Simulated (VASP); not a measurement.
# Vibrations of SnSe2 at several levels of theory, part 2 of 3

How much do the zone-centre frequencies of SnSe2 depend on the functional? The starting structure is a measured crystal structure from the Crystallography Open Database.

VASP 6.6.1.

## (2) Modes with LDA (continued)

Level of this step: LDA; plane waves and PAW (Sn_d, Se) (VASP).

OUTCAR, selected parts (step 2):

```text
ion  position               nearest neighbor table
   1  0.000  0.000  0.000-   2 2.70   3 2.70   3 2.70   2 2.70   2 2.70   3 2.70
   2  0.667  0.333  0.732-   1 2.70   1 2.70   1 2.70
   3  0.333  0.667  0.268-   1 2.70   1 2.70   1 2.70

  LATTYP: Found a hexagonal cell.
 ALAT       =     3.8071073613
 C/A-ratio  =     1.5464906740

 Subroutine GETGRP returns: Found 12 space group operations
 (whereof 12 operations were pure point group operations)

The static configuration has the point symmetry D_3d.

 Found     24 irreducible k-points:

   k-points           NKPTS =     24   k-points in BZ     NKDIM =     24   number of bands    NBANDS=     19

   dimension x,y,z NGX =    28 NGY =   28 NGZ =   42
   dimension x,y,z NGXF=    56 NGYF=   56 NGZF=   84

   ENCUT  =  450.0 eV  33.07 Ry    5.75 a.u.   6.59  6.59 10.18*2*pi/ulx,y,z

   NELECT =      26.0000    total number of electrons

 k-points in reciprocal lattice and weights: Automatic mesh
   0.00000000  0.00000000  0.00000000       0.007
   0.16666667 -0.00000000  0.00000000       0.042
   0.33333333  0.00000000  0.00000000       0.042
   0.50000000 -0.00000000  0.00000000       0.021
   0.16666667  0.16666667  0.00000000       0.042
   0.33333333  0.16666667  0.00000000       0.083
   0.33333333  0.33333333  0.00000000       0.014
   0.00000000  0.00000000  0.25000000       0.014
   0.16666667 -0.00000000  0.25000000       0.042
[...]
0.33333333  0.16666667  0.50000000       0.083
   0.33333333  0.33333333  0.50000000       0.014

 average (electrostatic) potential at core
       1-101.8929       2 -59.0834       3 -59.0834

  Total        0.0031853      0.0031853     -0.0006025      0.0000000      0.0000000     -0.0000000
  in kB        0.0690548      0.0690548     -0.0130627      0.0000000      0.0000000     -0.0000000
  external PRESSURE =       0.0416823 kB  Pullay stress =       0.0000000 kB

  energy-cutoff  :      450.00
  volume of cell :       73.90
      direct lattice vectors                 reciprocal lattice vectors
     3.807107361  0.000000000  0.000000000     0.262666614  0.151650640  0.000000000
    -1.903553681  3.297051690  0.000000000     0.000000000  0.303301281  0.000000000
     0.000000000  0.000000000  5.887656029     0.000000000  0.000000000  0.169846879

 POSITION                                       TOTAL-FORCE (eV/Angst)
 -----------------------------------------------------------------------------------
      0.00000      0.00000      0.00000        -0.000000      0.000000      0.000000
      1.90355      1.09902      4.31191         0.000000      0.000000     -0.000595
     -0.00000      2.19803      1.57575        -0.000000      0.000000      0.000595
 -----------------------------------------------------------------------------------
    total drift:                                0.000000     -0.000000      0.000000

 MACROSCOPIC STATIC DIELECTRIC TENSOR (including local field effects in DFT)
 ------------------------------------------------------
          17.936993     0.000000    -0.000000
           0.000000    17.936993     0.000000
          -0.000000     0.000000    21.141688
 ------------------------------------------------------

 PIEZOELECTRIC TENSOR (including local field effects)  for field in x, y, z        (C/m^2)
          XX          YY          ZZ          XY          YZ          ZX
  --------------------------------------------------------------------------------
  x     0.00000     0.00000     0.00000     0.00000     0.00000     0.00000
  y     0.00000     0.00000     0.00000     0.00000     0.00000     0.00000
  z     0.00000     0.00000     0.00000     0.00000     0.00000     0.00000

 BORN EFFECTIVE CHARGES (including local field effects) (in |e|, cummulative output)
 ---------------------------------------------------------------------------------
 ion    1
    1     5.45698     0.00000     0.00000
    2     0.00000     5.45698    -0.00000
    3     0.00000     0.00000     2.54079
 ion    2
    1    -2.72849    -0.00000     0.00000
    2    -0.00000    -2.72849     0.00000
    3     0.00000    -0.00000    -1.27039
 ion    3
    1    -2.72849    -0.00000    -0.00000
    2    -0.00000    -2.72849     0.00000
    3    -0.00000    -0.00000    -1.27039

 Eigenvectors and eigenvalues of the dynamical matrix
 ----------------------------------------------------

   1 f  =    7.294345 THz    45.831724 2PiTHz  243.313174 cm-1    30.166975 meV
             X         Y         Z           dx          dy          dz
      0.000000  0.000000  0.000000     0.000000    0.000000   -0.756315
      1.903554  1.099017  4.311906     0.000000    0.000000    0.462595
     -0.000000  2.198034  1.575750    -0.000000   -0.000000    0.462595

   2 f  =    5.452818 THz    34.261065 2PiTHz  181.886425 cm-1    22.551032 meV
             X         Y         Z           dx          dy          dz
      0.000000  0.000000  0.000000     0.000000    0.000000    0.000000
      1.903554  1.099017  4.311906     0.000000    0.000000    0.707107
     -0.000000  2.198034  1.575750    -0.000000   -0.000000   -0.707107

   3 f  =    4.359846 THz    27.393721 2PiTHz  145.428811 cm-1    18.030866 meV
             X         Y         Z           dx          dy          dz
      0.000000  0.000000  0.000000     0.628052    0.420963    0.000000
      1.903554  1.099017  4.311906    -0.384421   -0.257665    0.000000
     -0.000000  2.198034  1.575750    -0.384421   -0.257665    0.000000

   4 f  =    4.359846 THz    27.393721 2PiTHz  145.428811 cm-1    18.030866 meV
             X         Y         Z           dx          dy          dz
      0.000000  0.000000  0.000000     0.420963   -0.628052    0.000000
      1.903554  1.099017  4.311906    -0.257665    0.384421    0.000000
     -0.000000  2.198034  1.575750    -0.257665    0.384421    0.000000

   5 f  =    3.812995 THz    23.957757 2PiTHz  127.187838 cm-1    15.769275 meV
             X         Y         Z           dx          dy          dz
      0.000000  0.000000  0.000000    -0.000000   -0.000000    0.000000
      1.903554  1.099017  4.311906     0.587373    0.393692   -0.000000
     -0.000000  2.198034  1.575750    -0.587373   -0.393692    0.000000

   6 f  =    3.812995 THz    23.957757 2PiTHz  127.187838 cm-1    15.769275 meV
             X         Y         Z           dx          dy          dz
      0.000000  0.000000  0.000000    -0.000000   -0.000000    0.000000
      1.903554  1.099017  4.311906     0.393692   -0.587373    0.000000
     -0.000000  2.198034  1.575750    -0.393692    0.587373    0.000000

   7 f/i=    0.003471 THz     0.021810 2PiTHz    0.115786 cm-1     0.014356 meV
             X         Y         Z           dx          dy          dz
      0.000000  0.000000  0.000000    -0.650891   -0.068422    0.000000
      1.903554  1.099017  4.311906    -0.531701   -0.055892    0.000000
     -0.000000  2.198034  1.575750    -0.531701   -0.055892    0.000000

   8 f/i=    0.003471 THz     0.021810 2PiTHz    0.115786 cm-1     0.014356 meV
             X         Y         Z           dx          dy          dz
      0.000000  0.000000  0.000000     0.068422   -0.650891    0.000000
      1.903554  1.099017  4.311906     0.055892   -0.531701    0.000000
     -0.000000  2.198034  1.575750     0.055892   -0.531701    0.000000

   9 f/i=    0.008413 THz     0.052858 2PiTHz    0.280613 cm-1     0.034792 meV
             X         Y         Z           dx          dy          dz
      0.000000  0.000000  0.000000    -0.000000   -0.000000   -0.654208
      1.903554  1.099017  4.311906    -0.000000   -0.000000   -0.534795
     -0.000000  2.198034  1.575750    -0.000000   -0.000000   -0.534795

 MACROSCOPIC STATIC DIELECTRIC TENSOR IONIC CONTRIBUTION
 ------------------------------------------------------
          13.829513     0.000000    -0.000000
           0.000000    13.829513     0.000000
          -0.000000     0.000000     1.070898
 ------------------------------------------------------

 ELASTIC MODULI CONTR FROM IONIC RELAXATION (kBar)
 Direction    XX          YY          ZZ          XY          YZ          ZX
 --------------------------------------------------------------------------------
 XX        -129.9539   -109.0792   -316.9056     -0.0000     42.1661      0.0000
 YY        -109.0792   -129.9539   -316.9056     -0.0000    -42.1661     -0.0000
 ZZ        -316.9056   -316.9056   -840.2950     -0.0000     -0.0000     -0.0000
 XY          -0.0000     -0.0000     -0.0000    -10.4373     -0.0000     55.1146
 YZ          42.1661    -42.1661     -0.0000     -0.0000   -170.3477     -0.0000
 ZX           0.0000     -0.0000     -0.0000     55.1146     -0.0000   -291.0337
 --------------------------------------------------------------------------------

 PIEZOELECTRIC TENSOR IONIC CONTR  for field in x, y, z        (C/m^2)
          XX          YY          ZZ          XY          YZ          ZX
  --------------------------------------------------------------------------------
  x     0.00000     0.00000     0.00000    -0.00000    -0.00000     0.00000
  y     0.00000     0.00000     0.00000     0.00000     0.00000    -0.00000
  z    -0.00000     0.00000    -0.00000     0.00000     0.00000    -0.00000
```

Energies printed during the response cycles are not total energies of the cell.

LDA: the zone-centre modes are A2u 243.3, A1g 181.9, Eu 145.4, Eg 127.2 cm⁻¹.

## (3) Modes with LDA at the measured cell

The atoms were first relaxed in the fixed cell, in a run that isn't shown.

Contents of INCAR:

```
SYSTEM = SnSe2
PREC = Accurate
ENCUT = 450
EDIFF = 1E-08
NELM = 100
ISMEAR = 0
SIGMA = 0.03
LREAL = .FALSE.
ALGO = Normal
GGA = CA
NBANDS = 19
LORBIT = 11
LWAVE = .FALSE.
LCHARG = .FALSE.
KPAR = 2
IBRION = 8
LEPSILON = .TRUE.
ISIF = 2
```

Contents of POSCAR:

```
SnSe2
1.0
    3.8108000000      0.0000000000      0.0000000000
   -1.9054000000      3.3002496087      0.0000000000
    0.0000000000      0.0000000000      6.1410000000
Sn Se
1 2
Direct
    0.0000000000      0.0000000000      0.0000000000
    0.6666666667      0.3333333333      0.7429350686
    0.3333333333      0.6666666667      0.2570649314
```

Contents of KPOINTS:

```
Automatic mesh
0
Gamma
6 6 4
0 0 0
```

Potentials, in the order of the species: Sn_d and Se (LDA family, release 64).

Run with:

```console
$ mpirun -np 2 vasp_std
```

Output:

```text
[... set-up lines as in an earlier step ...]
 entering main loop
       N       E                     dE             d eps       ncg     rms          rms(c)
DAV:   1     0.188376144946E+03    0.18838E+03   -0.11374E+04   931   0.141E+03
DAV:   2     0.713750344909E+01   -0.18124E+03   -0.17593E+03   966   0.358E+02
DAV:   3    -0.133685789001E+02   -0.20506E+02   -0.20149E+02  1116   0.112E+02
DAV:   4    -0.140505321860E+02   -0.68195E+00   -0.68061E+00  1119   0.213E+01
[...]
DAV:  13    -0.137691620529E+02   -0.81418E-07   -0.31297E-07  1016   0.408E-03    0.150E-03
DAV:  14    -0.137691620390E+02    0.13860E-07   -0.51926E-08  1014   0.128E-03    0.479E-04
DAV:  15    -0.137691620395E+02   -0.49658E-09   -0.49938E-09   519   0.501E-04
   1 F= -.13769162E+02 E0= -.13769162E+02  d E =-.365314E-16
 Linear response reoptimize wavefunctions to high precision
DAV:   1    -0.137691620397E+02   -0.17690E-09   -0.57653E-10   643   0.196E-04
DAV:   2    -0.137691620396E+02    0.47294E-10   -0.12440E-10   507   0.102E-04
 Linear response G [H, r] |phi>, progress :
  Direction:   1
[...]
RMM:  12    -0.804855639158E-01    0.84017E-08    0.96010E-08  4842   0.166E-05    0.231E-07
 first order change of Fermi-energy  -0.10547E-05
 force on displaced ion       2 direction 1 :  -3.334  -0.001   0.000
 Born effective charge ion    2 direction 1 :  -2.850  -0.000  -0.000
 Linear response progress:
  Degree of freedom:   4/  4
       N       E                     dE             d eps       ncg     rms          rms(c)
RMM:   1    -0.100061964354E+00   -0.10006E+00    0.66118E-02  1995   0.153E+00
RMM:   2    -0.981966868818E-01    0.18653E-02   -0.20990E-03  1622   0.248E-01    0.941E-02
RMM:   3    -0.980412301167E-01    0.15546E-03   -0.20882E-04  1742   0.774E-02    0.443E-02
RMM:   4    -0.980261647260E-01    0.15065E-04   -0.74033E-05  1771   0.403E-02    0.202E-02
[...]
RMM:   9    -0.980316807677E-01    0.96881E-07   -0.12672E-07  1780   0.217E-04    0.400E-05
RMM:  10    -0.980315906158E-01    0.90152E-07   -0.43752E-09  1917   0.802E-05    0.105E-05
RMM:  11    -0.980316000886E-01   -0.94728E-08   -0.70487E-08  1889   0.304E-05    0.387E-06
 first order change of Fermi-energy  -0.65145E+00
 force on displaced ion       2 direction 3 :   0.000   0.000  -8.444
 Born effective charge ion    2 direction 3 :   0.000   0.000  -1.056
 Born effective charges drift removed
 Linear response finished
```

Elapsed: 3 min, on 2 MPI ranks of Intel Xeon 6975P-C (Granite Rapids), shared host; peak memory 0.67 GiB; 6 min of CPU time.

OUTCAR, selected parts (step 3):

```text
  Total       -0.3868601     -0.3868601     -0.5137695     -0.0000000      0.0000000      0.0000000
  in kB       -8.0253233     -8.0253233    -10.6580281     -0.0000000      0.0000000      0.0000000
  external PRESSURE =      -8.9028916 kB  Pullay stress =       0.0000000 kB

 POSITION                                       TOTAL-FORCE (eV/Angst)
 -----------------------------------------------------------------------------------
      0.00000      0.00000      0.00000        -0.000000      0.000000      0.000000
      1.90540      1.10008      4.56236        -0.000000      0.000000      0.000110
     -0.00000      2.20017      1.57864         0.000000      0.000000     -0.000110
 -----------------------------------------------------------------------------------
    total drift:                                0.000000     -0.000000     -0.000000

 MACROSCOPIC STATIC DIELECTRIC TENSOR (including local field effects in DFT)
 ------------------------------------------------------
          15.775088     0.000000     0.000000
           0.000000    15.775088     0.000000
           0.000000     0.000000    12.806687
 ------------------------------------------------------

 MACROSCOPIC STATIC DIELECTRIC TENSOR IONIC CONTRIBUTION
 ------------------------------------------------------
          12.814260     0.000000    -0.000000
           0.000000    12.814260    -0.000000
          -0.000000    -0.000000     0.662838
 ------------------------------------------------------

[... 1 part as in an earlier step ...]

[... 1 further part left out ...]
```

With LDA at the measured cell the modes are A2u 244.5, A1g 180.2, Eu 144.2, Eg 118.5 cm⁻¹; the largest shift is -8.7 cm⁻¹, in Eg, from LDA.

## (4) Modes with PBEsol

PBEsol restores the gradient expansion of exchange and is tuned for the cells of solids. The cell comes from a relaxation at this level, not shown (77.75 Å³).

Edit INCAR of step 3 so:

```diff
@@ -9,3 +9,3 @@
 ALGO = Normal
-GGA = CA
+GGA = PS
 NBANDS = 19
```

Contents of POSCAR:

```
SnSe2
1.0
    3.8240890866      0.0000000000      0.0000000000
   -1.9120445433      3.3117582953      0.0000000000
    0.0000000000      0.0000000000      6.1395770644
Sn Se
1 2
Direct
    0.0000000000      0.0000000000      0.0000000000
    0.6666666667      0.3333333333      0.7417620090
    0.3333333333      0.6666666667      0.2582379910
```

KPOINTS is that of step 3.

Potentials, in the order of the species: Sn_d and Se (PBE family, release 64).

Run with:

```console
$ mpirun -np 2 vasp_std
```

Output:

```text
[banner, memory and clock lines left out]
running    2 mpi-ranks, on    1 nodes
[...]
|                                                                             |
|               ----> ADVICE to this user running VASP <----                  |
|                                                                             |
|     You enforced a specific xc type in the INCAR file but a different       |
|     [... a line on the potential file left out ...]
|     I HOPE YOU KNOW WHAT YOU ARE DOING!                                     |
|                                                                             |

 LDA part: xc-table for (Slater+PW92), standard interpolation
 POSCAR, INCAR and KPOINTS ok, starting setup
[...]
entering main loop
       N       E                     dE             d eps       ncg     rms          rms(c)
DAV:   1     0.189558179232E+03    0.18956E+03   -0.11402E+04   918   0.140E+03
DAV:   2     0.792163959414E+01   -0.18164E+03   -0.17619E+03   975   0.360E+02
[...]
RMM:  11    -0.801488229377E-01    0.16018E-08    0.31359E-08  5864   0.229E-05    0.123E-06
 first order change of Fermi-energy  -0.37440E-05
 force on displaced ion       2 direction 1 :  -3.328  -0.001   0.000
 Born effective charge ion    2 direction 1 :  -2.841  -0.000  -0.000
 Linear response progress:
  Degree of freedom:   4/  4
       N       E                     dE             d eps       ncg     rms          rms(c)
RMM:   1    -0.993282946441E-01   -0.99328E-01    0.68711E-02  1980   0.152E+00
RMM:   2    -0.975257044406E-01    0.18026E-02   -0.21724E-03  1621   0.253E-01    0.913E-02
RMM:   3    -0.973812582711E-01    0.14445E-03   -0.24346E-04  1744   0.791E-02    0.432E-02
RMM:   4    -0.973743395540E-01    0.69187E-05   -0.98784E-05  1775   0.407E-02    0.197E-02
[...]
RMM:  13    -0.973852569274E-01   -0.15160E-08   -0.15354E-07  1717   0.197E-05    0.428E-07
RMM:  14    -0.973852573309E-01   -0.40359E-09   -0.14676E-07  1096   0.179E-05    0.122E-07
RMM:  15    -0.973852572358E-01    0.95109E-10   -0.15241E-07   862   0.176E-05    0.505E-08
 first order change of Fermi-energy  -0.60409E+00
 force on displaced ion       2 direction 3 :  -0.000  -0.000  -8.432
 Born effective charge ion    2 direction 3 :   0.000   0.000  -1.064
 Born effective charges drift removed
 Linear response finished
```

Elapsed: 3.2 min, on 2 MPI ranks; peak memory 0.72 GiB.

OUTCAR, selected parts (step 4):

```text
  Total        0.0051855      0.0051855     -0.0034437      0.0000000      0.0000000      0.0000000
  in kB        0.1068495      0.1068495     -0.0709604      0.0000000      0.0000000      0.0000000
  external PRESSURE =       0.0475795 kB  Pullay stress =       0.0000000 kB

 POSITION                                       TOTAL-FORCE (eV/Angst)
 -----------------------------------------------------------------------------------
      0.00000      0.00000      0.00000         0.000000      0.000000      0.000000
      1.91204      1.10392      4.55411        -0.000000      0.000000      0.000231
     -0.00000      2.20784      1.58547         0.000000     -0.000000     -0.000231
 -----------------------------------------------------------------------------------
    total drift:                               -0.000000     -0.000000      0.000000

 MACROSCOPIC STATIC DIELECTRIC TENSOR (including local field effects in DFT)
 ------------------------------------------------------
          15.409260     0.000000    -0.000000
           0.000000    15.409260     0.000000
           0.000000     0.000000    12.462930
 ------------------------------------------------------

 MACROSCOPIC STATIC DIELECTRIC TENSOR IONIC CONTRIBUTION
 ------------------------------------------------------
          12.783350    -0.000000     0.000000
          -0.000000    12.783350    -0.000000
           0.000000    -0.000000     0.674608
 ------------------------------------------------------

[... 1 part as in an earlier step ...]

[... 1 further part left out ...]
```

With PBEsol the modes are A2u 244.1, A1g 180.1, Eu 143.9, Eg 118.5 cm⁻¹; the largest shift is -8.7 cm⁻¹, in Eg, from LDA.

## A fault in the set-up: too coarse a k mesh for the dielectric tensor

The dielectric tensor of the phonon run in step 3 comes from a 6×6×4 mesh. It converges far more slowly with the k mesh than the energy does, because the transitions with the least energy weigh most and often lie in a small part of the zone. VASP doesn't warn of that, so only denser meshes can show it.

The rerun has a denser mesh (without the modes, to save time). Changes to INCAR:

```diff
-IBRION = 8
```

KPOINTS:

```
Automatic mesh
0
Gamma
24 24 16
0 0 0
```

VASP rounds the bands to 24 for these ranks. The runs side by side:

| run | k mesh | ε∞ xx | ε∞ zz | wall time |
| --- | --- | --- | --- | --- |
| first run | 6×6×4 | 15.775 | 12.807 | 3 min |
| the same again | 6×6×4 | 15.775 | 12.807 | 1.9 min |
| test | 9×9×6 | 13.451 | 11.740 | 94 s |
| test | 12×12×8 | 12.996 | 11.283 | 3.4 min |
| test | 18×18×12 | 12.799 | 11.182 | 9.1 min |
| rerun | 24×24×16 | 12.780 | 11.166 | 25 min |

The last two rows agree within 0.020 in ε∞, so these results are converged in this setting to about that. The first run was on 2 MPI ranks of Intel Xeon 6975P-C (Granite Rapids), shared host. The new runs used another build of VASP 6.6.1, on 16 MPI ranks of AMD EPYC (Zen 3) in a virtual machine, shared host.

The same test was made on these other runs of the study:

| run | quantity | first | rerun | wall time, on various hosts |
| --- | --- | --- | --- | --- |
| LDA phonon run, first cell vector 3.807 Å, rerun on 24×24×16 | ε∞ xx | 17.937 | 14.202 | 3.6 min (2 ranks) → 13 min (16 ranks) |
|  | ε∞ zz | 21.142 | 15.132 |  |
| PBEsol phonon run, first cell vector 3.824 Å (step 4), rerun on 24×24×16 | ε∞ xx | 15.409 | 12.636 | 3.2 min (2 ranks) → 22 min (16 ranks) |
|  | ε∞ zz | 12.463 | 11.052 |  |

ε∞ xx goes from 15.775 to 12.780 (-19.0 %) and ε∞ zz goes from 12.807 to 11.166 (-12.8 %). The new values replace the first ones. Whatever else rests on the first run is still printed as it gave it, and may be off too.

[end of part 2 of 3]

[Lines on the potential files, build, host, timing and source positions are cut from VASP's logs without a mark.]

[Logs are printed without paths, hosts, clocks, repeated set-up lines and the standing remarks that a program may print on its own settings, such as how far it seeks lower states.]

[Hosts, paths, dates, database ids (printed as entryN), source tags and the programs' standing remarks are cut or masked in the printed files.]
